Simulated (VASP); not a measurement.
# Ru in VASP: a series of runs, part 2 of 2

VASP 6.6.1. Earlier steps stand in the parts before.

## Step 3: Electrostatic potential, PBE

File INCAR:

```
SYSTEM = Ru
  PREC = Accurate
  ENCUT = 230
  EDIFF = 1E-7
  ISMEAR = 1
  SIGMA = 0.1
  LREAL = .False.
  LASPH = .True.
  NELM = 100
  ALGO = Normal
  ISIF = 2
  LWAVE = .False.
  LCHARG = .True.
  GGA = PE
  LVHAR = .True.
```

File KPOINTS:

```
regular mesh
0
Gamma
  18 18 10
  0 0 0
```

File POSCAR:

```
Ru                                      
1.0
    2.6692746352     -0.0000000000     -0.0000000000
   -1.3346373176      2.3116596475     -0.0000000000
   -0.0000000000     -0.0000000000      4.2245130460
  Ru            
     2
Direct
     0.3333333300000021    0.6666666699999979    0.2500000000000000
     0.6666666699999979    0.3333333300000021    0.7500000000000000
```

Potentials or basis: VASP PAW PBE potentials, recommended.

On the command line:

```sh
$ cat potpaw_PBE.64/Ru_pv/POTCAR > POTCAR
$ mpirun -np 1 vasp_std > vasp.out
```

OUTCAR:

```text
SYSTEM = Ru
   PREC = Accurate
   ENCUT = 230
   EDIFF = 1E-7
   ISMEAR = 1
   LREAL = .False.
   LASPH = .True.
   NELM = 100
   ISIF = 2
   GGA = PE

 ion  position               nearest neighbor table
   1  0.333  0.667  0.250-   2 2.61   2 2.61   2 2.61   2 2.61   2 2.61   2 2.61
   2  0.667  0.333  0.750-   1 2.61   1 2.61   1 2.61   1 2.61   1 2.61   1 2.61

  LATTYP: Found a hexagonal cell.
 ALAT       =     2.6692746352
 C/A-ratio  =     1.5826445845

  Lattice vectors:

 A1 = (   2.6692746352,   0.0000000000,   0.0000000000)
 A2 = (  -1.3346373176,   2.3116596475,   0.0000000000)
 A3 = (   0.0000000000,   0.0000000000,   4.2245130460)

Analysis of symmetry for initial positions (statically):
=====================================================================
 Subroutine PRICEL returns:
 Original cell was already a primitive cell.

 Routine SETGRP: Setting up the symmetry group for a
 hexagonal supercell.

 Subroutine GETGRP returns: Found 24 space group operations
 (whereof 12 operations were pure point group operations)
 out of a pool of 24 trial point group operations.

The static configuration has the point symmetry D_3d.
 The point group associated with its full space group is D_6h.

Analysis of symmetry for dynamics (positions and initial velocities):
=====================================================================
 Subroutine PRICEL returns:
 Original cell was already a primitive cell.

 Routine SETGRP: Setting up the symmetry group for a
 hexagonal supercell.

 Subroutine GETGRP returns: Found 24 space group operations
 (whereof 12 operations were pure point group operations)
 out of a pool of 24 trial point group operations.

The dynamic configuration has the point symmetry D_3d.
 The point group associated with its full space group is D_6h.

 Subroutine INISYM returns: Found 24 space group operations
 (whereof 12 operations are pure point group operations),
 and found     1 'primitive' translations

----------------------------------------------------------------------------------------

                                     Primitive cell

  volume of cell :      26.0672

  direct lattice vectors                    reciprocal lattice vectors
     2.669274635  0.000000000  0.000000000     0.374633613  0.216294817  0.000000000
    -1.334637318  2.311659647  0.000000000     0.000000000  0.432589634  0.000000000
     0.000000000  0.000000000  4.224513046     0.000000000  0.000000000  0.236713673

  length of vectors
     2.669274635  2.669274638  4.224513046     0.432589634  0.432589634  0.236713673

  position of ions in fractional coordinates (direct lattice)
     0.333333330  0.666666670  0.250000000
     0.666666670  0.333333330  0.750000000

  ion indices of the primitive-cell ions
   primitive index   ion index
                 1           1
                 2           2

----------------------------------------------------------------------------------------

 KPOINTS: regular mesh

Automatic generation of k-mesh.
 Grid dimensions read from file:
 generate k-points for:   18   18   10

 Generating k-lattice:

  Cartesian coordinates                     Fractional coordinates (reciprocal lattice)
     0.020812978  0.012016379  0.000000000     0.055555556 -0.000000000  0.000000000
     0.000000000  0.024032757  0.000000000     0.000000000  0.055555556  0.000000000
     0.000000000  0.000000000  0.023671367     0.000000000  0.000000000  0.100000000

  Length of vectors
     0.024032757  0.024032757  0.023671367

  Shift w.r.t. Gamma in fractional coordinates (k-lattice)
     0.000000000  0.000000000  0.000000000

 Subroutine IBZKPT returns following result:
 ===========================================

 Found    222 irreducible k-points:

 Following reciprocal coordinates:
            Coordinates               Weight
  0.000000  0.000000  0.000000      1.000000
  0.055556 -0.000000  0.000000      6.000000
  0.111111 -0.000000  0.000000      6.000000
  0.166667 -0.000000  0.000000      6.000000
  0.222222 -0.000000  0.000000      6.000000
  0.277778  0.000000  0.000000      6.000000
[... 16 lines left out ...]
  0.333333  0.111111  0.000000     12.000000
  0.388889  0.111111  0.000000     12.000000
 [... further k-points ...]
   k-points           NKPTS =    222   k-points in BZ     NKDIM =    222   number of bands    NBANDS=     18
[... 1 line left out ...]
   total plane-waves  NPLWV =   4704
   dimension x,y,z NGX =    14 NGY =   14 NGZ =   24
   dimension x,y,z NGXF=    28 NGYF=   28 NGZF=   48
   ions per type =               2
   NGX,Y,Z   is equivalent  to a cutoff of   8.72,  8.72,  9.44 a.u.
   NGXF,Y,Z  is equivalent  to a cutoff of  17.44, 17.44, 18.89 a.u.
 SYSTEM =  Ru
   PREC   = accura    normal or accurate (medium, high low for compatibility)
   ISTART =      0    job   : 0-new  1-cont  2-samecut
   ICHARG =      2    charge: 1-file 2-atom 10-const
   ISPIN  =      1    spin polarized calculation?
   LNONCOLLINEAR =      F non collinear calculations
   LSORBIT =      F    spin-orbit coupling
   LASPH  =      T    aspherical Exc in radial PAW
   ENCUT  =  230.0 eV  16.90 Ry    4.11 a.u.   3.30  3.30  5.22*2*pi/ulx,y,z
   NELM   =    100;   NELMIN=  2; NELMDL= -5     # of ELM steps
   EDIFF  = 0.1E-06   stopping-criterion for ELM
   LREAL  =      F    real-space projection
   EDIFFG = 0.1E-05   stopping-criterion for IOM
   NSW    =      0    number of steps for IOM
   IBRION =     -1    ionic relax: 0-MD 1-quasi-New 2-CG
   NFREE  =      0    steps in history (QN), initial steepest desc. (CG)
   ISIF   =      2    stress and relaxation
   ISYM   =      2    0-nonsym 1-usesym 2-fastsym
   POTIM  = 0.5000    time-step for ionic-motion
   TEBEG  =    0.0;   TEEND  =   0.0 temperature during run
   PSTRESS=    0.0 pullay stress
   NELECT =      28.0000    total number of electrons
   NUPDOWN=      -1.0000    fix difference up-down
[... 1 line left out ...]
   EFERMI =   0.00;   METHOD = LEGACY
   ISMEAR =     1;   SIGMA  =   0.10  broadening in eV -4-tet -1-fermi 0-gaus
   EFERMI_NEDOS =   21; number of points for ismear=-14 and -15
   IALGO  =     38    algorithm
   IMIX   =      4    mixing-type and parameters
     AMIX     =   0.40;   BMIX     =  1.00
     AMIX_MAG =   1.60;   BMIX_MAG =  1.00
  volume/ion in A,a.u.               =      13.03        87.95
  Fermi-wavevector in a.u.,A,eV,Ry     =   1.676600  3.168315 38.245827  2.810989
  Thomas-Fermi vector in A             =   2.761014
   LORBIT       =      0    0 simple, 1 ext, 2 COOP (PROOUT), +10 PAW based schemes
   GGA     = PE    functional components
   LHFCALC =     F    Hartree Fock is set to
   AEXX    =    0.0000 exact exchange contribution
   IVDW    =     0    specifies the selected vdW correction
   LEPSILON=     F    determine dielectric tensor
   LRPA    =     F    only Hartree local field effects (RPA)
 non-spin polarized calculation
 Methfessel and Paxton  Order N= 1 SIGMA  =   0.10
  energy-cutoff  :      230.00
  volume of cell :       26.07
 maximum number of plane-waves:       218
 NGX is ok and might be reduce to    14
   NGX =  7   NGY =  7   NGZ = 11

 number of electron      27.9999967 magnetization

 Free energy of the ion-electron system (eV)
  ---------------------------------------------------
  [two terms that belong to the potentials are left out]
  Ewald energy   TEWEN  =     -3463.24233158
  -Hartree energ DENC   =      -510.35459508
  -exchange      EXHF   =         0.00000000
  -V(xc)+E(xc)   XCENC  =       114.71143653
  PAW double counting   =      3638.97122667    -3620.11033628
  entropy T*S    EENTRO =        -0.00058502
[... 1 line left out ...]
  Solvation  Ediel_sol  =         0.00000000
  ext. energy  EPLUGINS =         0.00000000
  ---------------------------------------------------
  free energy    TOTEN  =       -18.25723927 eV

  energy without entropy =      -18.25665426  energy(sigma->0) =      -18.25704427

 E-fermi :  13.5815     XC(G=0): -14.3724

 val. band max:       13.5747242634   @ k =   0.1667  -0.0000   0.4000
 cond. band min:      13.5861837276   @ k =   0.1667   0.1111   0.3000
[... 1 line left out ...]
 Fermi energy:        13.5814767045

[... 504 lines left out ...]
 [... further k-points ...]

------------------------ aborting loop because EDIFF is reached ----------------------------------------

  FORCE on cell =-STRESS in cart. coord.  units (eV):
  Direction    XX          YY          ZZ          XY          YZ          ZX
  --------------------------------------------------------------------------------------
  [the row that belongs to the potentials is left out]
  Ewald   -1169.57771 -1169.57771 -1124.08931     0.00000    -0.00000    -0.00000
  Hartree   163.58526   163.58526   183.18390     0.00000    -0.00000    -0.00000
  E(xc)    -142.91852  -142.91852  -142.86616    -0.00000    -0.00000     0.00000
  Local     340.81152   340.81152   277.49611     0.00000     0.00000     0.00000
  n-local   -48.38153   -50.09518   -48.24011   -13.45022     2.02935     2.13212
  augment   156.25380   156.25378   155.51512    -0.00002    -0.00000     0.00000
  Kinetic   437.66491   432.35583   432.99457   -12.22391    -2.05067    -0.33239
  Fock        0.00000     0.00000     0.00000     0.00000     0.00000     0.00000
  -------------------------------------------------------------------------------------
  Total       -0.6900964     -0.6900964     -0.6223359      0.0000000     -0.0000000      0.0000000
  in kB      -42.4156900    -42.4156901    -38.2508980      0.0000000     -0.0000000      0.0000000
  external PRESSURE =     -41.0274261 kB  Pullay stress =       0.0000000 kB

 VOLUME and BASIS-vectors are now :
 -----------------------------------------------------------------------------
  energy-cutoff  :      230.00
  volume of cell :       26.07
      direct lattice vectors                 reciprocal lattice vectors
     2.669274635  0.000000000  0.000000000     0.374633613  0.216294817  0.000000000
    -1.334637318  2.311659647  0.000000000     0.000000000  0.432589634  0.000000000
     0.000000000  0.000000000  4.224513046     0.000000000  0.000000000  0.236713673

 POSITION                                       TOTAL-FORCE (eV/Angst)
 -----------------------------------------------------------------------------------
     -0.00000      1.54111      1.05613         0.000000      0.000000      0.000000
      1.33464      0.77055      3.16838        -0.000000      0.000000      0.000000
 -----------------------------------------------------------------------------------
    total drift:                               -0.000004      0.000002     -0.000000

  FREE ENERGIE OF THE ION-ELECTRON SYSTEM (eV)
  ---------------------------------------------------
  free  energy   TOTEN  =       -18.2572392709 eV

  energy  without entropy=      -18.2566542553  energy(sigma->0) =      -18.25704427
```

OSZICAR:

```text
N       E                     dE             d eps       ncg     rms          rms(c)
DAV:   1     0.148869744782E+03    0.14887E+03   -0.12062E+04  9024   0.991E+02
DAV:   2    -0.165494868212E+02   -0.16542E+03   -0.16096E+03  8634   0.336E+02
DAV:   3    -0.195534098071E+02   -0.30039E+01   -0.29494E+01  8302   0.474E+01
DAV:   4    -0.195816361746E+02   -0.28226E-01   -0.28205E-01  9844   0.396E+00
DAV:   5    -0.195822795238E+02   -0.64335E-03   -0.64333E-03  9206   0.446E-01    0.193E+01
DAV:   6    -0.183650602913E+02    0.12172E+01   -0.29959E+00  8082   0.180E+01    0.566E+00
DAV:   7    -0.182655085704E+02    0.99552E-01   -0.30791E-01  8176   0.535E+00    0.119E+00
DAV:   8    -0.182572217195E+02    0.82869E-02   -0.63725E-03  8196   0.891E-01    0.101E-01
DAV:   9    -0.182572287881E+02   -0.70686E-05   -0.43196E-04  9956   0.214E-01    0.433E-02
DAV:  10    -0.182572413065E+02   -0.12518E-04   -0.90056E-06  8462   0.273E-02    0.135E-02
DAV:  11    -0.182572396250E+02    0.16815E-05   -0.62472E-07  8802   0.744E-03    0.154E-03
DAV:  12    -0.182572393421E+02    0.28290E-06   -0.17821E-08  4290   0.125E-03    0.505E-04
DAV:  13    -0.182572392709E+02    0.71223E-07   -0.27666E-09  4116   0.422E-04
   1 F= -.18257239E+02 E0= -.18257044E+02  d E =-.585016E-03
```

stdout:

```text
POSCAR found type information on POSCAR Ru
 POSCAR found :  1 types and       2 ions
 scaLAPACK will be used
 LDA part: xc-table for (Slater+PW92), standard interpolation
 POSCAR, INCAR and KPOINTS ok, starting setup
 FFT: planning ... GRIDC
 FFT: planning ... GRID_SOFT
 FFT: planning ... GRID
 WAVECAR not read
 entering main loop
```

It took 18 s on 1 thread of Intel Xeon Platinum 8488C (Sapphire Rapids), shared host; peak memory 0.13 GiB.

What came out:

```yaml
Free_energy: -18.2572 eV
Pressure: -4.1 GPa
```

Stress tensor (GPa, compression positive):
```
-4.24  0.00  0.00
 0.00 -4.24  0.00
 0.00  0.00 -3.83
```

A closer look at the VASP input:

A setting needs another look in the VASP run above. ENCUT = 230 eV lies below the default cutoff (ENMAX) of the Ru_pv potential. An incomplete basis shows most in the stress, where it acts as a false pressure (Pulay stress), and so also in a relaxed cell. The usual choice for stresses is about 1.3 times the largest ENMAX.

The run was repeated with this line in the INCAR, all else as before:

```
ENCUT = 320
```

|  | first run | second run |
| --- | --- | --- |
| pressure (GPa) | -4.10 | 17.86 |

With the change the pressure rises by 21.96 GPa. As far as this setting goes, the second run's values are the better ones. The other settings and the input cell are as before, and weren't tested.

Both runs used VASP 6.6.1, the later one in a build with local bug fixes that don't change this comparison. The second took 26 s on one core of an Intel Xeon Platinum 8259CL, on a shared host.
